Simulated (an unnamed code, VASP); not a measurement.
# SiO2 in two plane-wave programs, part 2 of 3

Aim: how closely do two programs agree when they are given the same cell, functional and k mesh? The cell is taken from a series of runs on this material, whose earlier steps may have relaxed, scaled, displaced or heated it; both programs get it as it stands.

VASP 6.6.1 and the unnamed code.

So far: The starting structure; VASP: zone-centre phonons, PBEsol, pair 1.

**3. The unnamed code: zone-centre phonons, PBEsol, pair 1**

Level of this step: the unnamed code beside VASP: Kohn-Sham DFT, plane waves, PBEsol (unnamed code).

The unnamed code runs on its PAW soft_1 files.

The same cell, functional and mesh now go to the unnamed code, which takes its cutoff from its data sets.

input.yaml reads:

```yaml
crystal:
  lattice:
    - [2.8122374885, 0.0, 0.0]
    - [-1.4061187442, 2.3194943871, 0.0]
    - [0.0, 0.0, 28.308]
  atoms:
    - { symbol: Si, position: [0.0, 0.0, 0.3532570298] }
    - { symbol: O, position: [0.3309064878, 0.6618129756, 0.384854201] }
    - { symbol: O, position: [0.6690935122, 0.3381870244, 0.3216598586] }
  periodic: [true, true, false]
kpoints:
  mp_grid: { grid: [12, 12, 1] }
hamiltonian:
  xc: pbesol
  pseudopotentials: { kind: paw, paw: { folder: soft_1 }, xc_functional: pbe }
scf:
  occupations: { method: fixed }
output:
  eigenvalues: true
phonons:
  method: dfpt
```

Command:

```console
$ dft run input.yaml --threads 4 --pin off --max-ram 16384MiB --backend cpu --events-out ev --progress --plain --runs-dir out
```

Numbers of over 12 decimals in the logs are rounded to 6 here.

What it wrote:

```text
Warning: crystal.symmetry: narrowed to the stabiliser of the run's FFT grids — unitary ops 4 → 2. A phonons.method: dfpt run fills in the rows of the dynamical matrix that it does not solve by its symmetry operations, which is exact only for operations that map its FFT grids onto themselves: filled in by any other, the frequencies could depend on the order in which like atoms are typed, or, by more than the grids' own error, on where the crystal sits among the grids' points. Excluded: 2 operations. The run can therefore solve more perturbations, solve them on more k-points, or both, and cost more. [rest of the remark cut]
Engine: dft, aarch64-unknown-linux-gnu
Pseudopotentials: kind: paw
Pseudopotential: Si, paw, valence charge 4, recommended cutoff 420 eV (normal), soft_1/Si.paw
Pseudopotential: O, paw, valence charge 6, recommended cutoff 420 eV (normal), soft_1/O.paw
Functional definition: PBEsol
  exchange = pbesol_x
  correlation = pbesol_c
Crystal: 3 atoms, lattice volume = 184.652 Å³
Basis set: ecut = 420 eV, 3641 PW (Γ), exchange–correlation on 40×40×384 points (8 copies of the dense FFT grid, shifted against one another)
Bands: 12, of which v1, the nominal top of the filled ones, is band 8 counted from 1 (7 counted from 0)
Symmetry: 4 space group operations
k-points: 43 of 144 (irreducible under 2 space group operations, time reversal used)
Non-local potential: Si, projectors of the file, l = 0: 2, l = 1: 2, l = 2: 1
Non-local potential: O, projectors of the file, l = 0: 2, l = 1: 2, l = 2: 1
PAW form: soft (Blöchl's): semilocal exchange-correlation on the pseudo side does not see the compensation charge
PAW frozen core: Si, regenerated for the run's functional, and the local potential with it (the file was generated under x = pbe(κ = 0.804, μ = 0.219515), c = pbe(β = 0.066725))
PAW frozen core: O, regenerated for the run's functional, and the local potential with it (the file was generated under x = pbe(κ = 0.804, μ = 0.219515), c = pbe(β = 0.066725))
PAW one-centre angular grid: Si, 110 points (default); XC on 64 Gauss nodes
PAW one-centre angular grid: O, 110 points (default); XC on 64 Gauss nodes
Initial density: superposition of atomic densities (neutral atoms: chi_scale 0, normalization atom)
Initial wavefunctions: pseudopotential atomic-orbital guess
Functional: x = pbesol(κ = 0.804, μ = 0.123457), c = pbesol(β = 0.046)
SCF iter   1: F=—  HF=-1747.756711 eV  |F-HF|=—  |Δ(HF+E_count)|=         —  Δρ=6.26e-2  dr2=6.40e0  ethr=3.10e-3  ⟨swp⟩=8.5  Hψ=4341  notcnv=0  defer=84
preconditioner: auto → none  [insulator: Δε(μ)=7.519 eV  Ē_g=18.940 eV  n_scr=16 (ndim 8)  ℏωp=10.9 eV  f_vac=0.804  ε∞_Penn≈1.3]
SCF iter   2: F=—  HF=-1746.087863 eV  |F-HF|=—  |Δ(HF+E_count)|=    1.67e0  Δρ=3.19e-2  dr2=8.60e-1  ethr=3.10e-3  ⟨swp⟩=6.3  Hψ=2381  notcnv=0  defer=82
SCF iter   3: F=—  HF=-1745.848019 eV  |F-HF|=—  |Δ(HF+E_count)|=   2.40e-1  Δρ=9.87e-3  dr2=6.92e-2  ethr=3.10e-3  ⟨swp⟩=4.3  Hψ=1555  notcnv=0  defer=85
SCF iter   4: F=—  HF=-1745.847072 eV  |F-HF|=—  |Δ(HF+E_count)|=   9.47e-4  Δρ=8.85e-4  dr2=1.62e-3  ethr=4.33e-4  ⟨swp⟩=3.4  Hψ=989  notcnv=0  defer=86
SCF iter   5: F=—  HF=-1745.846663 eV  |F-HF|=—  |Δ(HF+E_count)|=   4.09e-4  Δρ=3.04e-4  dr2=7.88e-5  ethr=1.02e-5  ⟨swp⟩=4.7  Hψ=1417  notcnv=0  defer=86
SCF iter   6: F=—  HF=-1745.846657 eV  |F-HF|=—  |Δ(HF+E_count)|=   5.74e-6  Δρ=1.34e-4  dr2=1.65e-5  ethr=4.92e-7  ⟨swp⟩=3.3  Hψ=1184  notcnv=0  defer=86
SCF iter   7: F=—  HF=-1745.846651 eV  |F-HF|=—  |Δ(HF+E_count)|=   6.09e-6  Δρ=4.63e-5  dr2=1.82e-6  ethr=1.03e-7  ⟨swp⟩=3.0  Hψ=974  notcnv=0  defer=86
SCF iter   8: F=—  HF=-1745.846707 eV  |F-HF|=—  |Δ(HF+E_count)|=   5.58e-5  Δρ=2.93e-6  dr2=1.80e-8  ethr=1.14e-8  ⟨swp⟩=3.1  Hψ=1141  notcnv=0  defer=86
SCF iter   9: F=—  HF=-1745.846707 eV  |F-HF|=—  |Δ(HF+E_count)|=   7.52e-9  Δρ=5.98e-7  dr2=5.41e-10  ethr=1.13e-10  ⟨swp⟩=3.7  Hψ=1245  notcnv=0  defer=86
SCF iter  10: F=-1745.846707 eV  HF=-1745.846707 eV  |F-HF|=1.55e-11  |Δ(HF+E_count)|=  6.73e-11  Δρ=1.32e-7  dr2=2.09e-11  ethr=1.00e-12  ⟨swp⟩=28.6  Hψ=7945  notcnv=0
SCF 1 converged in 10 iterations: F = -1745.846707 eV  dr2 = 2.09e-11
  greatest PAW one-centre occupation: 0.862 electrons in one spin orbital (limit 2), on the O atom at site 2 (counted from 0), in its partial waves of l = 0
DFPT response loops at Γ: preconditioner auto → none (the input reference at scf.mixing.eps_inf says where Resta's filter doesn't serve); β = 0.50; Broyden in place of MSR1
SCF converged after 10 iterations
Free energy (F): -1745.846707 eV
Harris-Foulkes:  -1745.846707 eV  (|F-HF|=1.55e-11)
Internal energy: -1745.846707 eV  (E = F + TS)
E sigma→0 (E₀):  -1745.846707 eV
Fermi energy:    -8.741917 eV
--- Per-component energies (eV) ---
  E_band       = -252.164806
  E_kinetic    = 387.663046
  E_local      = -22125.933587  (includes V_loc(G=0)·N_el)
  E_nonlocal   = 124.702936
  E_hartree    = 10841.415730
  E_xc         = -199.489371
  E_vxc        = -232.343515  (∫ρ·V_xc dr)
  E_paw        = -812.252486  (= ΣΔE_a)
  E_vpaw       = -89.086619  (= ΣTr[D̂ρ^β])
  E_aug_tail   = 0.001575  (compensation charges beyond the density's cutoff)
  E_ewald      = 10037.943313
  E_core_change = 0.102137  (= ΣΔE_core)
  E_smearing   = -0.000000  (= −TS)
  E_closure    = -0.000000  (closes the sum)
  Σ components = -1745.846707   (vs F -1745.846707, Δ=0.00e0)
--- Band table (eV; the first three rows and the last of 43) ---
  k-point 0: bands = [... 4 lower, -10.8499, -9.9798, -9.9389, -9.3515, -2.8031, -0.9867 (-0.9867°), -0.1964, -0.0736]
  k-point 1: bands = [... 4 lower, -11.3542, -10.3499, -9.9064, -9.1222, -2.3648, -0.7151 (-0.7151°), 0.0003, 0.1121]
  k-point 2: bands = [... 4 lower, -11.8263, -11.0850, -9.9147, -8.8904, -1.4355, -0.2006 (-0.2006°), 0.5184, 0.7077]
  k-point 42: bands = [... 4 lower, -13.4932, -11.8519, -10.1364, -8.9175, 0.9405, 3.1412 (3.1412°), 3.4489, 4.5360]
  ° read free of the cell's end (the report's vacuum.weakly_bound_levels)
--- Phonons (Γ-DFPT): 9 representative perturbations + reference, on 43 of 144 k-points (Σ response iterations 42) ---
  ASR residual: 1.792e-4 → 0.000e0 eV/Å²; symmetrization residual: 1.994e-6 eV/Å²
  The last average, over the group as it would stand without the narrowing to the FFT grids, took up to 3.092e-7 eV/Å² of the zone centre's force constants
  ASR residual per site (eV/Å²): 5.90e-5 1.79e-4 1.77e-4
  Γ frequencies (cm⁻¹): 0.00 0.00 0.00 455.52 511.38 551.99 570.71 662.48 910.10
  non-analytic LO–TO correction: not included (Born effective charges unavailable; polar crystals: no LO–TO splitting at Γ)
```

Elapsed: 24 s, on 4 threads of Arm Neoverse V1, shared host; peak memory 0.68 GiB.

In the SCF lines HF is the Harris–Foulkes energy and dr2 the Hartree energy of the density residual, in eV; the loop may stop once dr2 is under the threshold and the program's other checks hold. Hψ counts applications of the Hamiltonian.

**4. Side by side**

Known differences besides the potentials themselves: fixed occupations in the unnamed code, narrow Gaussian smearing in VASP; the unnamed code cuts the interaction across the vacuum, VASP repeats the sheet with a dipole correction (LDIPOL); the cutoff is 420 eV in the unnamed code and 600 eV in VASP; the unnamed code makes its cores anew for this functional, VASP keeps those of its PBE data sets. Total energies have different zeros and are not compared.

Compared:

| quantity | unnamed code | VASP | difference |
| --- | --- | --- | --- |
| frequency 1 of the sorted lists (cm⁻¹) | 0.0 | -137.2 | +137.2 |

That frequency is where the two lists differ most. Here are all the zone-centre modes by rising frequency (cm⁻¹; imaginary ones negative). Three are rigid translations and should lie at zero:

| program | modes |
| --- | --- |
| unnamed code | 0.0, 0.0, 0.0, 455.5, 511.4, 552.0, 570.7, 662.5, 910.1 |
| VASP | -137.2, -0.1, -0.1, 463.9, 515.1, 556.4, 581.7, 663.4, 978.3 |

Not compared: the zone-centre modes one by one (VASP has an acoustic mode far from zero). Where the cell holds vacuum, a pressure given here is an average over it and none of the material.

**5. VASP: zone-centre phonons, PBEsol, pair 2**

Second derivatives magnify differences that forces hide, and they need a tight electronic threshold.

INCAR reads:

```
SYSTEM = SiO2
PREC = Accurate
ENCUT = 600
EDIFF = 1E-08
NELM = 120
ISMEAR = 0
SIGMA = 0.01
LREAL = .FALSE.
ALGO = Normal
GGA = PS
NBANDS = 14
LORBIT = 11
LWAVE = .FALSE.
LCHARG = .FALSE.
ISIF = 2
LDIPOL = .TRUE.
IDIPOL = 3
DIPOL = 0.5 0.5 0.353
LVHAR = .TRUE.
IBRION = 8
LASPH = .TRUE.
GGA_COMPAT = .FALSE.
EFERMI = MIDGAP
NELMDL = -8
KPAR = 2
```

POSCAR reads:

```
SiO2
1.0
    2.6783214175      0.0000000000      0.0000000000
   -1.3391607087      2.4354691066      0.0000000000
    0.0000000000      0.0000000000     28.3080000000
Si O
1 2
Direct
    0.0000000000      0.0000000000      0.3532570298
    0.3367970471      0.6735940943      0.3848540050
    0.6632029528      0.3264059057      0.3216600546
```

KPOINTS reads:

```
Automatic mesh
0
Gamma
12 12 1
0 0 0
```

The projector-augmented-wave data sets are Si and O (PBE family, release 64).

Command:

```console
$ mpirun -np 2 vasp_std
```

What it wrote:

```text
[banner, memory and clock lines left out]
running    2 mpi-ranks, on    1 nodes
[...]
[... a notice as in an earlier step ...]

 LDA part: xc-table for (Slater+PW92), standard interpolation
 POSCAR, INCAR and KPOINTS ok, starting setup
[...]
entering main loop
       N       E                     dE             d eps       ncg     rms          rms(c)
DAV:   1     0.173355112685E+03    0.17336E+03   -0.61204E+03  1228   0.927E+02
DAV:   2    -0.728265818542E+01   -0.18064E+03   -0.15722E+03  2134   0.202E+02
DAV:   3    -0.255817193254E+02   -0.18299E+02   -0.18178E+02  1666   0.922E+01
DAV:   4    -0.259038099226E+02   -0.32209E+00   -0.32161E+00  1558   0.141E+01
[...]
DAV:  26    -0.238956194314E+02   -0.76364E-07   -0.40138E-10  1160   0.106E-04    0.179E-05
DAV:  27    -0.238956194425E+02   -0.11119E-07   -0.56898E-11  1232   0.591E-05    0.491E-06
DAV:  28    -0.238956194478E+02   -0.53467E-08    0.23835E-11  1082   0.313E-05
   1 F= -.23895619E+02 E0= -.23895619E+02  d E =0.000000E+00
[...]
RMM:  13    -0.351833783987E+00   -0.18322E-07    0.74385E-09  2496   0.682E-05    0.296E-06
RMM:  14    -0.351833763729E+00    0.20259E-07   -0.18920E-08  2462   0.587E-05    0.155E-06
RMM:  15    -0.351833758962E+00    0.47667E-08   -0.90243E-09  2394   0.539E-05    0.102E-06
 first order change of Fermi-energy   0.86348E-01
 force on displaced ion       2 direction 2 :  -0.000 -10.931   1.497
 Linear response progress:
  Degree of freedom:   6/  6
       N       E                     dE             d eps       ncg     rms          rms(c)
RMM:   1    -0.432882886104E+00   -0.43288E+00    0.18260E-01  3129   0.452E+00
RMM:   2    -0.397975339297E+00    0.34908E-01   -0.18570E-02  2334   0.102E+00    0.259E-01
RMM:   3    -0.398411910455E+00   -0.43657E-03   -0.37514E-03  2295   0.388E-01    0.111E-01
RMM:   4    -0.398962291438E+00   -0.55038E-03   -0.27314E-04  2425   0.108E-01    0.552E-02
[...]
RMM:  22    -0.399520838094E+00   -0.33661E-07    0.23297E-08  2383   0.570E-05    0.212E-07
RMM:  23    -0.399520855529E+00   -0.17435E-07    0.21344E-09  2344   0.562E-05    0.176E-07
RMM:  24    -0.399520861777E+00   -0.62483E-08    0.13831E-08  2255   0.555E-05    0.175E-07
 first order change of Fermi-energy  -0.27473E+01
 force on displaced ion       2 direction 3 :   0.000   1.554 -29.572
 Linear response finished
```

Hardware: 2 MPI ranks of AMD EPYC 9R45 (Zen 5), shared host.

Parts of OUTCAR (step 5):

```text
  Total       -0.7559262     -3.6790082     -0.0352331     -0.0000000     -0.0317960     -0.0000000
  in kB       -6.5589670    -31.9217604     -0.3057078     -0.0000000     -0.2758856     -0.0000000
  external PRESSURE =     -12.9288118 kB  Pullay stress =       0.0000000 kB

 POSITION                                       TOTAL-FORCE (eV/Angst)
 -----------------------------------------------------------------------------------
      0.00000      0.00000     10.00000         0.000000      0.000000      0.000000
     -0.00000      1.64052     10.89445        -0.000000     -0.017749      0.029643
      1.33916      0.79495      9.10555         0.000000      0.017749     -0.029643
 -----------------------------------------------------------------------------------
    total drift:                                0.000000      0.000002      0.000013

[... 1 part as in an earlier step ...]

[... 1 further part left out ...]
```

**6. The unnamed code: zone-centre phonons, PBEsol, pair 2**

The same cell, functional and mesh now go to the unnamed code, which takes its cutoff from its data sets.

The cell is taken from a series of runs on this material, whose earlier steps may have relaxed, scaled, displaced or heated it; both programs get it as it stands.

input.yaml, the sections that differ from step 3:

```yaml
crystal:
  lattice:
    - [2.6783214175, 0.0, 0.0]
    - [-1.3391607087, 2.4354691066, 0.0]
    - [0.0, 0.0, 28.308]
  atoms:
    - { symbol: Si, position: [0.0, 0.0, 0.3532570298] }
    - { symbol: O, position: [0.3367970472, 0.6735940943, 0.384854005] }
    - { symbol: O, position: [0.6632029528, 0.3264059057, 0.3216600546] }
  periodic: [true, true, false]
# kpoints, hamiltonian, scf, output, phonons: as in step 3
```

Command:

```console
$ dft run input.yaml --threads 4 --pin off --max-ram 16384MiB --backend cpu --events-out ev --progress --plain --runs-dir out
```

What it wrote:

```text
[...]
Crystal: 3 atoms, lattice volume = 184.652 Å³
Basis set: ecut = 420 eV, 3631 PW (Γ), exchange–correlation on 40×40×384 points (8 copies of the dense FFT grid, shifted against one another)
Bands: 12, of which v1, the nominal top of the filled ones, is band 8 counted from 1 (7 counted from 0)
Symmetry: 4 space group operations
[...]
k-point 42: bands = [... 4 lower, -13.4408, -11.7908, -9.9926, -9.1161, 0.5762, 2.5583, 3.6111, 4.5538]
  ° read free of the cell's end (the report's vacuum.weakly_bound_levels)
[...]
ASR residual: 1.162e-4 → 0.000e0 eV/Å²; symmetrization residual: 3.065e-6 eV/Å²
[...]
ASR residual per site (eV/Å²): 5.09e-5 1.16e-4 1.12e-4
  Γ frequencies (cm⁻¹): 0.00 0.00 0.00 452.71 513.61 550.65 576.36 662.43 909.18
[...]
[key lines of the parts left out:]
SCF converged after 10 iterations
Free energy (F): -1745.847535 eV
Fermi energy:    -8.787892 eV
```

Elapsed: 22 s, on 4 threads of Arm Neoverse V1, shared host; peak memory 0.68 GiB.

**7. Comparison**

Compared:

| quantity | unnamed code | VASP | difference |
| --- | --- | --- | --- |
| frequency 1 of the sorted lists (cm⁻¹) | 0.0 | -137.4 | +137.4 |

That frequency is where the two lists differ most. Here are all the zone-centre modes by rising frequency (cm⁻¹; imaginary ones negative). Three are rigid translations and should lie at zero:

| program | modes |
| --- | --- |
| unnamed code | 0.0, 0.0, 0.0, 452.7, 513.6, 550.6, 576.4, 662.4, 909.2 |
| VASP | -137.4, -0.1, -0.1, 462.4, 516.3, 554.8, 585.7, 663.2, 977.4 |

Not compared: the zone-centre modes one by one (VASP has an acoustic mode far from zero). Where the cell holds vacuum, a pressure given here is an average over it and none of the material.

**Correction: the dipole correction in a response run**

The input of VASP's phonon run in step 5 combines linear response (IBRION = 8) with the dipole correction (LDIPOL). VASP doesn't warn of that, but in this version the combination can spoil the modes that move atoms along the normal. The modes show it: a free slab can be moved in any direction at no cost, so three of them must be zero, yet only two lie within 10 cm⁻¹ of zero.

The rerun leaves the dipole correction out. Changes to INCAR:

```diff
-LDIPOL = .TRUE.
-IDIPOL = 3
-DIPOL = 0.5 0.5 0.353
-LVHAR = .TRUE.
-KPAR = 2
+KPAR = 4
```

KPAR shares the k points among the ranks. The runs side by side:

| run | LDIPOL |
| --- | --- |
| first run | on |
| rerun | off |
| finite displacements | on |

The modes in cm⁻¹, with imaginary ones negative and each column sorted, so that a row need not be the same vibration throughout:

| no. | first run | rerun | finite displacements | unnamed code, unchanged |
| --- | --- | --- | --- | --- |
| 1 | -137.4 | -0.1 | -0.1 | 0.0 |
| 2 | -0.1 | -0.1 | -0.1 | 0.0 |
| 3 | -0.1 | 0.0 | 0.0 | 0.0 |
| 4 | 462.4 | 460.6 | 461.0 | 452.7 |
| 5 | 516.3 | 516.2 | 516.4 | 513.6 |
| 6 | 554.8 | 554.8 | 554.9 | 550.6 |
| 7 | 585.7 | 585.7 | 585.8 | 576.4 |
| 8 | 663.2 | 660.9 | 660.8 | 662.4 |
| 9 | 977.4 | 899.3 | 906.4 | 909.2 |

Finite displacements (IBRION = 6) are an independent check, and do work with the dipole correction. Row by row, the rerun and that check differ by at most 7.1 cm⁻¹. The first run was on 2 MPI ranks of AMD EPYC 9R45 (Zen 5), shared host. The new runs used another build of VASP 6.6.1, on 4 MPI ranks of AMD EPYC (Zen 3) in a virtual machine, shared host.

Other runs of this study shared this setting, and were rerun too (modes are numbered from the lowest):

| run | quantity | first | rerun |
| --- | --- | --- | --- |
| PBEsol phonon run, first cell vector 2.812 Å | mode 1 (cm⁻¹) | -137.2 | -0.1 |
|  | mode 9 (cm⁻¹) | 978.3 | 900.7 |

Row by row, the first run and the rerun differ most at no. 1 (-137.4 against -0.1 cm⁻¹) and no. 9 (977.4 against 899.3 cm⁻¹). Row by row, the rerun and the unnamed code differ by at most 9.9 cm⁻¹. The new values replace the first ones. The other numbers above are still those of the first settings.

(Part 2 of 3 ends here.)

[Lines on the potential files, build, host, timing and source positions are cut from VASP's logs without a mark.]

[Logs are printed without paths, hosts, clocks, repeated set-up lines and the standing remarks that a program may print on its own settings, such as how far it seeks lower states.]

[Hosts, paths, dates, database ids (printed as entryN), source tags and the programs' standing remarks are cut or masked in the printed files.]

[VASP runs that did not converge can be left out without a line of their own.]
